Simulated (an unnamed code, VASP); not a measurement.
# Cross-check of TiTe2 between VASP and the unnamed code, part 2 of 2

One calculation is typed for both programs; each brings its own data sets. How far apart do they land? The cell is taken from a series of runs on this material, whose earlier steps may have relaxed, scaled, displaced or heated it; both programs get it as it stands.

VASP 6.6.1 and the unnamed code.

So far: The starting structure; VASP: zone-centre phonons, PBE, pair 1.

## (3) the unnamed code: zone-centre phonons, PBE, pair 1

Level of this step: the unnamed code beside VASP: Kohn-Sham DFT, plane waves, PBE (unnamed code).

The unnamed code runs on its PAW soft_1 files.

The same cell, functional, mesh and smearing now go to the unnamed code, which takes its cutoff from its data sets.

input.yaml reads:

```yaml
crystal:
  lattice:
    - [3.7164480252, 0.0, 0.0]
    - [-1.8582240126, 3.2510488906, 0.0]
    - [0.0, 0.0, 30.424]
  atoms:
    - { symbol: Ti, position: [0.0, 0.0, 0.328687878] }
    - { symbol: Te, position: [0.3325119943, 0.6650239886, 0.386219573] }
    - { symbol: Te, position: [0.6674880057, 0.3349760114, 0.271156183] }
  periodic: [true, true, false]
kpoints:
  mp_grid: { grid: [12, 12, 1] }
hamiltonian:
  xc: pbe
  pseudopotentials: { kind: paw, paw: { folder: soft_1 } }
scf:
  occupations: { method: methfessel_paxton, width: 0.2 }
output:
  eigenvalues: true
phonons:
  method: dfpt
```

Started as:

```sh
> dft run input.yaml --threads 8 --pin off --max-ram 16384MiB --backend cpu --events-out ev --progress --plain --runs-dir out
```

Numbers of over 12 decimals in the logs are rounded to 6 here.

The program printed:

```text
Warning: crystal.symmetry: narrowed to the stabiliser of the run's FFT grids — unitary ops 4 → 2. A phonons.method: dfpt run fills in the rows of the dynamical matrix that it does not solve by its symmetry operations, which is exact only for operations that map its FFT grids onto themselves: filled in by any other, the frequencies could depend on the order in which like atoms are typed, or, by more than the grids' own error, on where the crystal sits among the grids' points. Excluded: 2 operations. The run can therefore solve more perturbations, solve them on more k-points, or both, and cost more. [rest of the remark cut]
Engine: dft, x86_64-unknown-linux-gnu
Pseudopotentials: kind: paw
Pseudopotential: Ti, paw, valence charge 12, recommended cutoff 420 eV (normal), soft_1/Ti.paw
Pseudopotential: Te, paw, valence charge 16, recommended cutoff 420 eV (normal), soft_1/Te.paw
Functional definition: PBE
  parameter kappa = 0.804
  parameter beta = 0.066725
  exchange = pbe_x(kappa = kappa, mu = beta*pi^2/3)
  correlation = pbe_c(beta = beta)
Crystal: 3 atoms, lattice volume = 367.594 Å³
Basis set: ecut = 420 eV, 7241 PW (Γ), exchange–correlation on 54×54×432 points (8 copies of the dense FFT grid, shifted against one another)
Bands: 27, of which v1, the nominal top of the filled ones, is band 22 counted from 1 (21 counted from 0)
Symmetry: 4 space group operations
k-points: 43 of 144 (irreducible under 2 space group operations, time reversal used)
Non-local potential: Ti, projectors of the file, l = 0: 3, l = 1: 2, l = 2: 3, l = 3: 1
Non-local potential: Te, projectors of the file, l = 0: 2, l = 1: 2, l = 2: 2, l = 3: 1
PAW form: soft (Blöchl's): semilocal exchange-correlation on the pseudo side does not see the compensation charge
PAW one-centre angular grid: Ti, 590 points (default); XC on 64 Gauss nodes
PAW one-centre angular grid: Te, 590 points (default); XC on 64 Gauss nodes
Initial density: superposition of atomic densities (neutral atoms: chi_scale 0, normalization atom)
Initial wavefunctions: pseudopotential atomic-orbital guess
Functional: x = pbe(κ = 0.804, μ = 0.219515), c = pbe(β = 0.066725)
SCF iter   1: F=—  HF=-16462.163868 eV  |F-HF|=—  |Δ(HF+E_count)|=         —  Δρ=1.32e-2  dr2=1.54e0  ethr=3.10e-3  ⟨swp⟩=13.1  Hψ=7706  notcnv=0
preconditioner: auto → LDOS  [metal: Δε(μ)=0.145 eV  Ē_g=6.234 eV  σ=0.200 eV  W_gap=0.48  n_scr=18 (ndim 8)  ℏωp=7.7 eV  f_vac=0.742  D(μ)=1.13/eV (n_scr^D=6)  β→1.0]
SCF iter   2: F=—  HF=-16462.588511 eV  |F-HF|=—  |Δ(HF+E_count)|=   4.25e-1  S|Δr|=    0.00e0  Δρ=1.38e-2  dr2=4.84e0  ethr=3.10e-3  ⟨swp⟩=4.3  Hψ=3175  notcnv=0  recentre
SCF iter   3: F=—  HF=-16461.879260 eV  |F-HF|=—  |Δ(HF+E_count)|=   7.09e-1  S|Δr|=    0.00e0  Δρ=4.71e-3  dr2=2.30e-1  ethr=3.10e-3  ⟨swp⟩=4.6  Hψ=3056  notcnv=0
SCF iter   4: F=—  HF=-16461.852111 eV  |F-HF|=—  |Δ(HF+E_count)|=   2.71e-2  S|Δr|=    0.00e0  Δρ=1.90e-3  dr2=1.83e-2  ethr=5.22e-4  ⟨swp⟩=2.3  Hψ=1915  notcnv=0
SCF iter   5: F=—  HF=-16461.848815 eV  |F-HF|=—  |Δ(HF+E_count)|=   3.30e-3  S|Δr|=    0.00e0  Δρ=2.71e-4  dr2=1.74e-4  ethr=4.15e-5  ⟨swp⟩=3.3  Hψ=2171  notcnv=0
SCF iter   6: F=—  HF=-16461.849011 eV  |F-HF|=—  |Δ(HF+E_count)|=   1.96e-4  S|Δr|=    0.00e0  Δρ=7.37e-5  dr2=1.92e-5  ethr=3.95e-7  ⟨swp⟩=3.3  Hψ=2648  notcnv=0
SCF iter   7: F=—  HF=-16461.849030 eV  |F-HF|=—  |Δ(HF+E_count)|=   1.93e-5  S|Δr|=    0.00e0  Δρ=1.99e-5  dr2=2.08e-6  ethr=4.37e-8  ⟨swp⟩=3.1  Hψ=2455  notcnv=0
SCF iter   8: F=—  HF=-16461.849099 eV  |F-HF|=—  |Δ(HF+E_count)|=   6.90e-5  S|Δr|=    0.00e0  Δρ=5.42e-6  dr2=2.03e-7  ethr=4.73e-9  ⟨swp⟩=3.5  Hψ=2576  notcnv=0
SCF iter   9: F=—  HF=-16461.849099 eV  |F-HF|=—  |Δ(HF+E_count)|=   1.12e-7  S|Δr|=    0.00e0  Δρ=7.40e-7  dr2=1.94e-9  ethr=4.62e-10  ⟨swp⟩=3.2  Hψ=2372  notcnv=0
SCF iter  10: F=—  HF=-16461.849099 eV  |F-HF|=—  |Δ(HF+E_count)|=   8.45e-9  S|Δr|=    0.00e0  Δρ=2.72e-7  dr2=3.86e-10  ethr=4.40e-12  ⟨swp⟩=4.3  Hψ=3066  notcnv=0
SCF iter  11: F=—  HF=-16461.849099 eV  |F-HF|=—  |Δ(HF+E_count)|=   1.18e-9  S|Δr|=    0.00e0  Δρ=7.25e-8  dr2=2.52e-11  ethr=1.00e-12  ⟨swp⟩=3.1  Hψ=2361  notcnv=0
SCF iter  12: F=-16461.849099 eV  HF=-16461.849099 eV  |F-HF|=3.64e-11  |Δ(HF+E_count)|=  4.07e-10  S|Δr|=    0.00e0  Δρ=1.63e-8  dr2=1.10e-12  ethr=1.00e-12  ⟨swp⟩=14.5  Hψ=8468  notcnv=0
SCF 1 converged in 12 iterations: F = -16461.849099 eV  dr2 = 1.10e-12
  greatest PAW one-centre occupation: 0.999 electrons in one spin orbital (limit 2), on the Ti atom at site 0 (counted from 0), in its partial waves of l = 0
DFPT response loops at Γ: preconditioner auto → none (partly filled bands, converged f_vac=0.749); β = 0.50; Broyden in place of MSR1
SCF converged after 12 iterations
Stability not checked: this state was not tested for a lower state beside it, because cold or Methfessel-Paxton smearing, or corrected tetrahedra, fill the levels in a way that the test cannot read (fill_not_monotonic; see scf.lower_state_search)
Free energy (F): -16461.849099 eV
Harris-Foulkes:  -16461.849099 eV  (|F-HF|=3.64e-11)
Internal energy: -16461.853100 eV  (E = F + TS)
E sigma→0 (E₀):  -16461.850099 eV
Entropy (-TS):   0.004001 eV (1.334 meV/atom)
Fermi energy:    -4.816657 eV
--- Per-component energies (eV) ---
  E_band       = -1327.853716
  E_kinetic    = 623.497826
  E_local      = -88078.851758  (includes V_loc(G=0)·N_el)
  E_nonlocal   = 193.283168
  E_hartree    = 43625.005195
  E_xc         = -360.338995
  E_vxc        = -348.327488  (∫ρ·V_xc dr)
  E_paw        = -10385.692093  (= ΣΔE_a)
  E_vpaw       = -967.466087  (= ΣTr[D̂ρ^β])
  E_aug_tail   = 0.000105  (compensation charges beyond the density's cutoff)
  E_ewald      = 37921.243452
  E_smearing   = 0.004001  (= −TS)
  E_closure    = 0.000000  (closes the sum)
  Σ components = -16461.849099   (vs F -16461.849099, Δ=0.00e0)
--- Band table (eV; the first three rows and the last of 43) ---
  k-point 0: bands = [... 18 lower, -6.2788, -6.2178, -4.3955, -4.3586, -4.3374, -3.6649, -3.5810, -1.4484, ... 1 higher]
  k-point 1: bands = [... 18 lower, -6.2067, -5.9476, -4.8722, -4.5692, -4.3849, -3.6489, -3.4449, -1.9073, ... 1 higher]
  k-point 2: bands = [... 18 lower, -6.1931, -6.0387, -5.7477, -4.9243, -4.4811, -3.5781, -3.3122, -2.5120, ... 1 higher]
  k-point 42: bands = [... 18 lower, -7.4662, -7.1021, -7.0861, -6.4757, -3.9296, -3.7271, -3.3653, -2.8524, ... 1 higher]
--- Phonons (Γ-DFPT): 9 representative perturbations + reference, on 43 of 144 k-points (Σ response iterations 44) ---
  ASR residual: 5.123e-5 → 0.000e0 eV/Å²; symmetrization residual: 3.097e-5 eV/Å²
  The last average, over the group as it would stand without the narrowing to the FFT grids, took up to 9.633e-6 eV/Å² of the zone centre's force constants
  ASR residual per site (eV/Å²): 5.12e-5 2.52e-5 2.22e-5
  Γ frequencies (cm⁻¹): 0.00 0.00 0.00 92.06 92.15 134.64 158.28 160.58 264.79
  non-analytic LO–TO correction: not included (Born effective charges unavailable; polar crystals: no LO–TO splitting at Γ)
```

It took 27 s on 8 threads of AMD EPYC 9B45 (Zen 5), shared host; peak memory 2 GiB.

## (4) Comparison

Known differences besides the potentials themselves: the unnamed code cuts the interaction across the vacuum, VASP repeats the sheet with a dipole correction (LDIPOL); the data sets hold 44 valence electrons in the unnamed code (on its PAW soft_1 files) and 24 in VASP; the cutoff is 420 eV in the unnamed code and 500 eV in VASP. Total energies have different zeros and are not compared.

Both answers:

| quantity | unnamed code | VASP | difference |
| --- | --- | --- | --- |
| frequency 9 of the sorted lists (cm⁻¹) | 264.8 | 394.9 | -130.1 |

That frequency is where the two lists differ most. Here are all the zone-centre modes by rising frequency (cm⁻¹; imaginary ones negative). Three are rigid translations and should lie at zero:

| program | modes |
| --- | --- |
| unnamed code | 0.0, 0.0, 0.0, 92.1, 92.2, 134.6, 158.3, 160.6, 264.8 |
| VASP | -101.7, -0.2, -0.2, 92.0, 92.3, 134.6, 159.2, 161.4, 394.9 |

Not compared: the zone-centre modes one by one (VASP has an acoustic mode far from zero). Where the cell holds vacuum, a pressure given here is an average over it and none of the material.

## (5) the unnamed code: zone-centre phonons, PBE, pair 2

Second derivatives magnify differences that forces hide, and they need a tight electronic threshold.

The cell is taken from a series of runs on this material, whose earlier steps may have relaxed, scaled, displaced or heated it; both programs get it as it stands.

input.yaml, the sections that differ from step 3:

```yaml
crystal:
  lattice:
    - [3.7539879042, 0.0, 0.0]
    - [-1.8769939521, 3.2185384017, 0.0]
    - [0.0, 0.0, 30.424]
  atoms:
    - { symbol: Ti, position: [0.0, 0.0, 0.328687878] }
    - { symbol: Te, position: [0.3341772547, 0.6683545093, 0.3862194262] }
    - { symbol: Te, position: [0.6658227453, 0.3316454907, 0.2711563298] }
  periodic: [true, true, false]
# kpoints, hamiltonian, scf, output, phonons: as in step 3
```

The program printed:

```text
[...]
Crystal: 3 atoms, lattice volume = 367.594 Å³
Basis set: ecut = 420 eV, 7225 PW (Γ), exchange–correlation on 54×54×432 points (8 copies of the dense FFT grid, shifted against one another)
Bands: 27, of which v1, the nominal top of the filled ones, is band 22 counted from 1 (21 counted from 0)
Symmetry: 4 space group operations
[...]
k-point 2: bands = [... 18 lower, -6.2614, -5.9800, -5.7120, -5.0089, -4.4514, -3.5836, -3.3638, -2.4810, ... 1 higher]
  k-point 42: bands = [... 18 lower, -7.4937, -7.1346, -7.0817, -6.4663, -3.9095, -3.7110, -3.4248, -2.8310, ... 1 higher]
[...]
ASR residual: 1.251e-4 → 0.000e0 eV/Å²; symmetrization residual: 7.316e-5 eV/Å²
[...]
ASR residual per site (eV/Å²): 1.25e-4 7.67e-5 7.11e-5
  Γ frequencies (cm⁻¹): 0.00 0.00 0.00 92.05 92.15 134.63 158.26 160.59 264.79
[...]
[key lines of the parts left out:]
SCF converged after 12 iterations
Free energy (F): -16461.849095 eV
Fermi energy:    -4.816734 eV
```

It took 25 s on 8 threads of AMD EPYC 9B45 (Zen 5), shared host; peak memory 2 GiB.

## (6) VASP: zone-centre phonons, PBE, pair 2

The same cell, functional, mesh and smearing now go to VASP, with its own data sets.

INCAR reads:

```
SYSTEM = TiTe2
PREC = Accurate
ENCUT = 500
EDIFF = 1E-08
NELM = 120
ISMEAR = 1
SIGMA = 0.2
LREAL = .FALSE.
ALGO = Normal
GGA = PE
NBANDS = 18
LASPH = .TRUE.
LORBIT = 11
LWAVE = .FALSE.
LCHARG = .FALSE.
ISIF = 2
LDIPOL = .TRUE.
IDIPOL = 3
DIPOL = 0.5 0.5 0.329
LVHAR = .TRUE.
IBRION = 8
GGA_COMPAT = .FALSE.
NELMDL = -8
KPAR = 2
```

POSCAR reads:

```
TiTe2
1.0
    3.7539879042      0.0000000000      0.0000000000
   -1.8769939521      3.2185384017      0.0000000000
    0.0000000000      0.0000000000     30.4240000000
Ti Te
1 2
Direct
    0.0000000000      0.0000000000      0.3286878780
    0.3341772546      0.6683545093      0.3862194262
    0.6658227454      0.3316454907      0.2711563298
```

KPOINTS reads:

```
Automatic mesh
0
Gamma
12 12 1
0 0 0
```

The projector-augmented-wave data sets are Ti_sv and Te (PBE family, release 64).

Started as:

```sh
> mpirun -np 2 vasp_std
```

The program printed:

```text
[... set-up lines as in an earlier step ...]
 entering main loop
       N       E                     dE             d eps       ncg     rms          rms(c)
DAV:   1     0.150136755719E+03    0.15014E+03   -0.98916E+03  1892   0.937E+02
DAV:   2     0.176487019286E+01   -0.14837E+03   -0.14538E+03  2024   0.221E+02
DAV:   3    -0.172416977018E+02   -0.19007E+02   -0.18880E+02  2826   0.718E+01
DAV:   4    -0.183777666013E+02   -0.11361E+01   -0.11310E+01  2148   0.171E+01
[...]
DAV:  31    -0.161853536058E+02   -0.18470E-07    0.56284E-10  1116   0.746E-05    0.472E-05
DAV:  32    -0.161853536236E+02   -0.17812E-07    0.54921E-10  1142   0.437E-05    0.236E-05
DAV:  33    -0.161853536262E+02   -0.25584E-08    0.66998E-10   962   0.378E-05
   1 F= -.16185354E+02 E0= -.16186683E+02  d E =0.398694E-02
 Linear response reoptimize wavefunctions to high precision
DAV:   1    -0.161853536292E+02   -0.29763E-08    0.67452E-10  1186   0.210E-05
DAV:   2    -0.161853536292E+02   -0.25466E-10    0.70329E-10   996   0.786E-06
 Linear response DOF=           6
 Linear response progress:
[...]
RMM:  12    -0.410151142378E-01    0.57037E-07   -0.67726E-09  4145   0.328E-04    0.256E-05
RMM:  13    -0.410151255668E-01   -0.11329E-07   -0.55695E-08  4181   0.187E-04    0.100E-05
RMM:  14    -0.410151257161E-01   -0.14938E-09    0.86064E-09  4190   0.109E-04    0.644E-06
 first order change of Fermi-energy  -0.50547E-02
 force on displaced ion       2 direction 2 :  -0.000  -2.934  -0.074
 Linear response progress:
  Degree of freedom:   6/  6
       N       E                     dE             d eps       ncg     rms          rms(c)
RMM:   1    -0.109085771550E+00   -0.10909E+00   -0.76034E-02  3299   0.224E+00
RMM:   2    -0.807010549227E-01    0.28385E-01   -0.24945E-02  3249   0.567E-01    0.278E-01
RMM:   3    -0.759066660037E-01    0.47944E-02   -0.16963E-02  3189   0.472E-01    0.167E-01
RMM:   4    -0.743785719669E-01    0.15281E-02   -0.20326E-03  3033   0.285E-01    0.847E-02
[...]
RMM:  26    -0.747055909585E-01   -0.46210E-07   -0.27216E-08  3692   0.255E-05    0.881E-07
RMM:  27    -0.747056261719E-01   -0.35213E-07    0.18945E-07  3307   0.244E-05    0.747E-07
RMM:  28    -0.747056337606E-01   -0.75887E-08    0.52027E-08  2723   0.237E-05    0.449E-07
 first order change of Fermi-energy   0.36402E+00
 force on displaced ion       2 direction 3 :  -0.000  -0.075  -2.777
 Linear response finished
```

From OUTCAR (step 6):

```text
  Total        0.0790251      0.3347651      0.0194447      0.0000000      0.0003238      0.0000000
  in kB        0.3444355      1.4590928      0.0847509      0.0000000      0.0014111      0.0000000
  external PRESSURE =       0.6294264 kB  Pullay stress =       0.0000000 kB

 POSITION                                       TOTAL-FORCE (eV/Angst)
 -----------------------------------------------------------------------------------
      0.00000      0.00000     10.00000         0.000000      0.000000      0.000000
     -0.00000      2.15112     11.75034         0.000000     -0.000113      0.008981
      1.87699      1.06741      8.24966         0.000000      0.000113     -0.008981
 -----------------------------------------------------------------------------------
    total drift:                               -0.000000      0.000000     -0.000039

[... 1 part as in an earlier step ...]

[... 1 further part left out ...]
```

## (7) Side by side

What differs besides the data sets and the points named for the pairs above, as far as they apply: the data sets hold 44 valence electrons in the unnamed code (on its PAW soft_1 files) and 24 in VASP. Total energies have different zeros and are not compared.

Both answers:

| quantity | unnamed code | VASP | difference |
| --- | --- | --- | --- |
| frequency 9 of the sorted lists (cm⁻¹) | 264.8 | 395.0 | -130.2 |

That frequency is where the two lists differ most. Here are all the zone-centre modes by rising frequency (cm⁻¹; imaginary ones negative). Three are rigid translations and should lie at zero:

| program | modes |
| --- | --- |
| unnamed code | 0.0, 0.0, 0.0, 92.0, 92.2, 134.6, 158.3, 160.6, 264.8 |
| VASP | -101.7, -0.1, -0.1, 92.1, 92.2, 134.6, 159.3, 161.2, 395.0 |

Not compared: the zone-centre modes one by one (VASP has an acoustic mode far from zero). Where the cell holds vacuum, a pressure given here is an average over it and none of the material.

## (8) What came out

| Quantity | Value |
| --- | --- |
| difference in frequency 9 of the sorted lists (zone-centre phonons, PBE, pair 1) | -130 cm⁻¹ |
| difference in frequency 9 of the sorted lists (zone-centre phonons, PBE, pair 2) | -130 cm⁻¹ |

**Reading.** The difference in frequency 9 of the sorted lists is -130 cm⁻¹ (zone-centre phonons, PBE, pair 1). The data sets hold unlike numbers of valence electrons (44 in the unnamed code and 24 in VASP), so part of the differences may come from the potentials. What causes the difference of the zone-centre phonons, PBE, pair 1 pair stays open here. What causes the difference of the zone-centre phonons, PBE, pair 2 pair stays open here. 1 further pair of this series is not shown here. How closely two codes agree says nothing of how well the functional describes the real material.

## Correction: the dipole correction in a response run

The input of VASP's phonon run in step 6 combines linear response (IBRION = 8) with the dipole correction (LDIPOL). VASP doesn't warn of that, but in this version the combination can spoil the modes that move atoms along the normal. The modes show it: a free slab can be moved in any direction at no cost, so three of them must be zero, yet only two lie within 10 cm⁻¹ of zero.

The rerun leaves the dipole correction out. Changes to INCAR:

```diff
-LDIPOL = .TRUE.
-IDIPOL = 3
-DIPOL = 0.5 0.5 0.329
-LVHAR = .TRUE.
-KPAR = 2
+KPAR = 8
```

KPAR shares the k points among the ranks. The runs side by side:

| run | LDIPOL |
| --- | --- |
| first run | on |
| rerun | off |
| finite displacements | on |

The modes in cm⁻¹, with imaginary ones negative and each column sorted, so that a row need not be the same vibration throughout:

| no. | first run | rerun | finite displacements | unnamed code, unchanged |
| --- | --- | --- | --- | --- |
| 1 | -101.7 | -0.2 | -0.1 | 0.0 |
| 2 | -0.1 | 0.0 | 0.0 | 0.0 |
| 3 | -0.1 | 0.0 | 0.0 | 0.0 |
| 4 | 92.1 | 92.1 | 92.1 | 92.0 |
| 5 | 92.2 | 92.2 | 92.2 | 92.2 |
| 6 | 134.6 | 134.6 | 134.6 | 134.6 |
| 7 | 159.3 | 159.1 | 158.6 | 158.3 |
| 8 | 161.2 | 161.0 | 160.8 | 160.6 |
| 9 | 395.0 | 265.0 | 264.9 | 264.8 |

Finite displacements (IBRION = 6) are an independent check, and do work with the dipole correction. Row by row, the rerun and that check differ by at most 0.5 cm⁻¹. The first run was on 2 MPI ranks of Intel Xeon 6975P-C (Granite Rapids), shared host. The new runs used another build of VASP 6.6.1, on 8 MPI ranks of AMD EPYC (Zen 5) in a virtual machine, shared host.

Other runs of this study shared this setting, and were rerun too (modes are numbered from the lowest):

| run | quantity | first | rerun |
| --- | --- | --- | --- |
| PBE phonon run, first cell vector 3.716 Å | mode 1 (cm⁻¹) | -101.7 | -0.3 |
|  | mode 9 (cm⁻¹) | 394.9 | 265.0 |

Row by row, the first run and the rerun differ most at no. 1 (-101.7 against -0.2 cm⁻¹) and no. 9 (395.0 against 265.0 cm⁻¹). Row by row, the rerun and the unnamed code differ by at most 0.9 cm⁻¹. These values supersede the first ones. Other numbers and conclusions above still rest on the first settings, and may be off too.

[Lines on the potential files, build, host, timing and source positions are cut from VASP's logs without a mark.]

[Logs are printed without paths, hosts, clocks, repeated set-up lines and the standing remarks that a program may print on its own settings, such as how far it seeks lower states.]

[Hosts, paths, dates, database ids (printed as entryN), source tags and the programs' standing remarks are cut or masked in the printed files.]

[VASP runs that did not converge can be left out without a line of their own.]
